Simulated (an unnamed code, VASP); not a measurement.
# Cu2O (Cuprite) in two plane-wave programs, part 2 of 3

Aim: how closely do two programs agree when they are given the same cell, functional and k mesh? The cell is taken from a series of runs on this material, whose earlier steps may have relaxed, scaled, displaced or heated it; both programs get it as it stands.

VASP 6.6.1 and the unnamed code.

So far: Starting point; VASP: zone-centre phonons, LDA.

## Step 2: VASP: zone-centre phonons, LDA (continued)

Level of this step: LDA, no spin polarisation; plane waves and PAW (O, Cu) (VASP).

Parts of OUTCAR (step 2):

```text
ion  position               nearest neighbor table
   1  0.000  0.000  0.000-   3 1.74   4 1.74   5 1.74   6 1.74
   2  0.500  0.500  0.500-   3 1.74   4 1.74   5 1.74   6 1.74
   3  0.250  0.250  0.250-   1 1.74   2 1.74
   4  0.250  0.750  0.750-   1 1.74   2 1.74
   5  0.750  0.750  0.250-   1 1.74   2 1.74
   6  0.750  0.250  0.750-   1 1.74   2 1.74

  LATTYP: Found a simple cubic cell.
 ALAT       =     4.0210654313

 Subroutine GETGRP returns: Found 48 space group operations
 (whereof 24 operations were pure point group operations)

The static configuration has the point symmetry T_d .
 The point group associated with its full space group is O_h .

 Found     35 irreducible k-points:

   k-points           NKPTS =     35   k-points in BZ     NKDIM =     35   number of bands    NBANDS=     34

   dimension x,y,z NGX =    32 NGY =   32 NGZ =   32
   dimension x,y,z NGXF=    64 NGYF=   64 NGZF=   64

   ENCUT  =  600.0 eV  44.10 Ry    6.64 a.u.   8.03  8.03  8.03*2*pi/ulx,y,z

   NELECT =      56.0000    total number of electrons

 k-points in reciprocal lattice and weights: Automatic mesh
   0.00000000  0.00000000  0.00000000       0.002
   0.12500000  0.00000000  0.00000000       0.012
   0.25000000  0.00000000  0.00000000       0.012
   0.37500000  0.00000000  0.00000000       0.012
   0.50000000  0.00000000  0.00000000       0.006
   0.12500000  0.12500000  0.00000000       0.023
   0.25000000  0.12500000  0.00000000       0.047
   0.37500000  0.12500000  0.00000000       0.047
   0.50000000  0.12500000  0.00000000       0.023
[...]
0.50000000  0.50000000  0.37500000       0.012
   0.50000000  0.50000000  0.50000000       0.002

 average (electrostatic) potential at core
       1 -71.7739       2 -71.7739       3 -65.4867       4 -65.4867       5 -65.4867
       6 -65.4867

  Total        8.9269180      8.9269180      8.9269180      0.0000000      0.0000000      0.0000000
  in kB      219.9827912    219.9827912    219.9827912      0.0000000      0.0000000      0.0000000
  external PRESSURE =     219.9827912 kB  Pullay stress =       0.0000000 kB

  energy-cutoff  :      600.00
  volume of cell :       65.02
[...]
2    -0.32202     1.04923    -0.32202
    3     0.32202    -0.32202     1.04923

 Eigenvectors and eigenvalues of the dynamical matrix
 ----------------------------------------------------

   1 f  =   24.887686 THz   156.373943 2PiTHz  830.163847 cm-1   102.927153 meV
             X         Y         Z           dx          dy          dz
      0.000000  0.000000  0.000000    -0.365530    0.340516   -0.342846
      2.010533  2.010533  2.010533    -0.365530    0.340516   -0.342846
      1.005266  1.005266  1.005266     0.092277    0.086666    0.092097
      1.005266  3.015799  3.015799     0.091145   -0.090946   -0.085515
      3.015799  3.015799  1.005266    -0.074313   -0.079924    0.079942
      3.015799  1.005266  3.015799     0.257735   -0.257536    0.257555

   2 f  =   24.887686 THz   156.373943 2PiTHz  830.163847 cm-1   102.927153 meV
             X         Y         Z           dx          dy          dz
      0.000000  0.000000  0.000000     0.482851    0.240761   -0.275673
      2.010533  2.010533  2.010533     0.482851    0.240761   -0.275673
      1.005266  1.005266  1.005266    -0.112665   -0.110741   -0.106637
      1.005266  3.015799  3.015799    -0.129628    0.123878    0.127982
      3.015799  3.015799  1.005266    -0.246615   -0.244691    0.244969
      3.015799  1.005266  3.015799     0.004322   -0.010072    0.010350

   3 f  =   24.887686 THz   156.373943 2PiTHz  830.163847 cm-1   102.927153 meV
             X         Y         Z           dx          dy          dz
      0.000000  0.000000  0.000000    -0.018694   -0.439534   -0.416614
      2.010533  2.010533  2.010533    -0.018694   -0.439534   -0.416614
      1.005266  1.005266  1.005266     0.212693    0.216037    0.215855
      1.005266  3.015799  3.015799    -0.203312    0.206954    0.206771
      3.015799  3.015799  1.005266     0.010259    0.013603   -0.006799
      3.015799  1.005266  3.015799    -0.000878    0.004519    0.002284

   4 f  =   20.245281 THz   127.204849 2PiTHz  675.309870 cm-1    83.727715 meV
             X         Y         Z           dx          dy          dz
      0.000000  0.000000  0.000000    -0.266013   -0.553619    0.350347
      2.010533  2.010533  2.010533     0.266013    0.553619   -0.350347
      1.005266  1.005266  1.005266    -0.000000   -0.000000    0.000000
      1.005266  3.015799  3.015799    -0.000000    0.000000   -0.000000
      3.015799  3.015799  1.005266    -0.000000   -0.000000   -0.000000
      3.015799  1.005266  3.015799     0.000000   -0.000000    0.000000

   5 f  =   20.245281 THz   127.204849 2PiTHz  675.309870 cm-1    83.727715 meV
             X         Y         Z           dx          dy          dz
      0.000000  0.000000  0.000000    -0.047980    0.393571    0.585491
      2.010533  2.010533  2.010533     0.047980   -0.393571   -0.585491
      1.005266  1.005266  1.005266     0.000000   -0.000000    0.000000
      1.005266  3.015799  3.015799     0.000000    0.000000    0.000000
      3.015799  3.015799  1.005266     0.000000    0.000000   -0.000000
      3.015799  1.005266  3.015799    -0.000000    0.000000   -0.000000

   6 f  =   20.245281 THz   127.204849 2PiTHz  675.309870 cm-1    83.727715 meV
             X         Y         Z           dx          dy          dz
      0.000000  0.000000  0.000000    -0.653403    0.196489   -0.185626
      2.010533  2.010533  2.010533     0.653403   -0.196489    0.185626
      1.005266  1.005266  1.005266     0.000000    0.000000    0.000000
      1.005266  3.015799  3.015799    -0.000000    0.000000    0.000000
      3.015799  3.015799  1.005266     0.000000    0.000000    0.000000
      3.015799  1.005266  3.015799     0.000000    0.000000   -0.000000

   7 f  =   13.869364 THz    87.143781 2PiTHz  462.632171 cm-1    57.359053 meV
             X         Y         Z           dx          dy          dz
      0.000000  0.000000  0.000000     0.000000   -0.000000    0.000000
      2.010533  2.010533  2.010533     0.000000   -0.000000   -0.000000
      1.005266  1.005266  1.005266     0.288675    0.288675    0.288675
      1.005266  3.015799  3.015799     0.288675   -0.288675   -0.288675
      3.015799  3.015799  1.005266    -0.288675   -0.288675    0.288675
      3.015799  1.005266  3.015799    -0.288675    0.288675   -0.288675

   8 f  =    3.589760 THz    22.555128 2PiTHz  119.741511 cm-1    14.846049 meV
             X         Y         Z           dx          dy          dz
      0.000000  0.000000  0.000000    -0.110711   -0.229483    0.109961
      2.010533  2.010533  2.010533    -0.110711   -0.229483    0.109961
      1.005266  1.005266  1.005266    -0.110717    0.056614   -0.421608
      1.005266  3.015799  3.015799     0.166180    0.313098   -0.165123
      3.015799  3.015799  1.005266    -0.365464   -0.198133    0.366520
      3.015799  1.005266  3.015799     0.420927    0.058351    0.110036

   9 f  =    3.589760 THz    22.555128 2PiTHz  119.741511 cm-1    14.846049 meV
             X         Y         Z           dx          dy          dz
      0.000000  0.000000  0.000000     0.227999   -0.142710   -0.068274
      2.010533  2.010533  2.010533     0.227999   -0.142710   -0.068274
      1.005266  1.005266  1.005266    -0.301504    0.220764    0.115896
      1.005266  3.015799  3.015799     0.187283   -0.307441   -0.412309
      3.015799  3.015799  1.005266    -0.143333    0.378935   -0.081693
      3.015799  1.005266  3.015799     0.029112   -0.149270    0.446512

  10 f  =    3.589760 THz    22.555128 2PiTHz  119.741511 cm-1    14.846049 meV
             X         Y         Z           dx          dy          dz
      0.000000  0.000000  0.000000     0.113007    0.063105    0.245475
      2.010533  2.010533  2.010533     0.113007    0.063105    0.245475
      1.005266  1.005266  1.005266     0.329138    0.399441    0.142512
      1.005266  3.015799  3.015799    -0.385751    0.137638   -0.119292
      3.015799  3.015799  1.005266    -0.239555   -0.169252   -0.265488
      3.015799  1.005266  3.015799     0.182941   -0.431055   -0.003685

  11 f  =    2.777324 THz    17.450441 2PiTHz   92.641557 cm-1    11.486084 meV
             X         Y         Z           dx          dy          dz
      0.000000  0.000000  0.000000     0.000000    0.000000   -0.000000
      2.010533  2.010533  2.010533     0.000000    0.000000   -0.000000
      1.005266  1.005266  1.005266    -0.048126   -0.327025    0.375151
      1.005266  3.015799  3.015799    -0.048126    0.327025   -0.375151
      3.015799  3.015799  1.005266     0.048126    0.327025    0.375151
      3.015799  1.005266  3.015799     0.048126   -0.327025   -0.375151

  12 f  =    2.777324 THz    17.450441 2PiTHz   92.641557 cm-1    11.486084 meV
             X         Y         Z           dx          dy          dz
      0.000000  0.000000  0.000000     0.000000   -0.000000    0.000000
      2.010533  2.010533  2.010533     0.000000   -0.000000    0.000000
      1.005266  1.005266  1.005266    -0.405402    0.244379    0.161022
      1.005266  3.015799  3.015799    -0.405402   -0.244379   -0.161022
      3.015799  3.015799  1.005266     0.405402   -0.244379    0.161022
      3.015799  1.005266  3.015799     0.405402    0.244379   -0.161022

  13 f  =    1.055423 THz     6.631417 2PiTHz   35.205117 cm-1     4.364876 meV
             X         Y         Z           dx          dy          dz
      0.000000  0.000000  0.000000     0.000000   -0.000000   -0.000000
      2.010533  2.010533  2.010533     0.000000   -0.000000   -0.000000
      1.005266  1.005266  1.005266    -0.387142    0.294705    0.092437
      1.005266  3.015799  3.015799     0.387142    0.399976   -0.012834
      3.015799  3.015799  1.005266     0.307539   -0.399976   -0.092437
      3.015799  1.005266  3.015799    -0.307539   -0.294705    0.012834
    [... 43 further lines ...]
      3.015799  3.015799  1.005266    -0.464477   -0.079363   -0.000423
      3.015799  1.005266  3.015799    -0.464500   -0.079500   -0.000286

 MACROSCOPIC STATIC DIELECTRIC TENSOR IONIC CONTRIBUTION
 ------------------------------------------------------
           3.285986     0.000000    -0.000000
           0.000000     3.285986    -0.000000
          -0.000000    -0.000000     3.285986
 ------------------------------------------------------

 ELASTIC MODULI CONTR FROM IONIC RELAXATION (kBar)
 Direction    XX          YY          ZZ          XY          YZ          ZX
 --------------------------------------------------------------------------------
 XX          -0.0000      0.0000      0.0000     -0.0000     -0.0000      0.0000
 YY           0.0000     -0.0000      0.0000     -0.0000     -0.0000     -0.0000
 ZZ           0.0000      0.0000     -0.0000      0.0000     -0.0000      0.0000
 XY          -0.0000     -0.0000      0.0000  -1564.4299     -0.0000      0.0000
 YZ          -0.0000     -0.0000     -0.0000     -0.0000  -1564.4299     -0.0000
 ZX           0.0000     -0.0000      0.0000      0.0000     -0.0000  -1564.4299
 --------------------------------------------------------------------------------

 PIEZOELECTRIC TENSOR IONIC CONTR  for field in x, y, z        (C/m^2)
          XX          YY          ZZ          XY          YZ          ZX
  --------------------------------------------------------------------------------
  x     0.00000     0.00000    -0.00000     0.00000     0.00000    -0.00000
  y    -0.00000    -0.00000     0.00000    -0.00000     0.00000    -0.00000
  z    -0.00000    -0.00000     0.00000     0.00000    -0.00000     0.00000
```

With a direct gap this small, the dielectric response converges slowly with the mesh, so tensor and charges are uncertain; a mesh that holds the point of the least gap tends to give too large a tensor.

## A fault in the set-up: too coarse a k mesh for the dielectric tensor

The dielectric tensor of VASP's phonon run of Cu2O at LDA comes from a 8×8×8 mesh. It converges far more slowly with the k mesh than the energy does, because the transitions with the least energy weigh most and often lie in a small part of the zone. VASP doesn't warn of that, so only denser meshes can show it.

The rerun has a denser mesh (without the modes, to save time). Changes to INCAR:

```diff
-IBRION = 8
-KPAR = 2
```

KPOINTS:

```
Automatic mesh
0
Gamma
32 32 32
0 0 0
```

VASP rounds the bands to 40 for these ranks. The runs side by side:

| run | k mesh | Born charge xx of the first Cu (e) |
| --- | --- | --- |
| first run | 8×8×8 | 1.049 |
| the same again | 8×8×8 | 1.049 |
| test | 12×12×12 | 0.955 |
| test | 16×16×16 | 0.930 |
| test | 24×24×24 | 0.918 |
| rerun | 32×32×32 | 0.917 |

The last step of the series changes these results by at most 0.002 e, which is about how well the rerun is converged in this setting. The first run was on 2 MPI ranks of Intel Xeon Platinum 8488C (Sapphire Rapids), shared host. The new runs used another build of VASP 6.6.1, and the rerun was on 8 MPI ranks of AMD EPYC (Zen 3) in a virtual machine, shared host.

The Born charge xx of the first Cu goes from 1.049 to 0.917 e (-12.6 %). The new values replace the first ones. Whatever else rests on the first run is still printed as it gave it, and may be off too.

(Continued in part 3 of 3.)

[Lines on the potential files, build, host, timing and source positions are cut from VASP's logs without a mark.]

[Logs are printed without paths, hosts, clocks, repeated set-up lines and the standing remarks that a program may print on its own settings, such as how far it seeks lower states.]

[Hosts, paths, dates, database ids (printed as entryN), source tags and the programs' standing remarks are cut or masked in the printed files.]

[VASP runs that did not converge can be left out without a line of their own.]
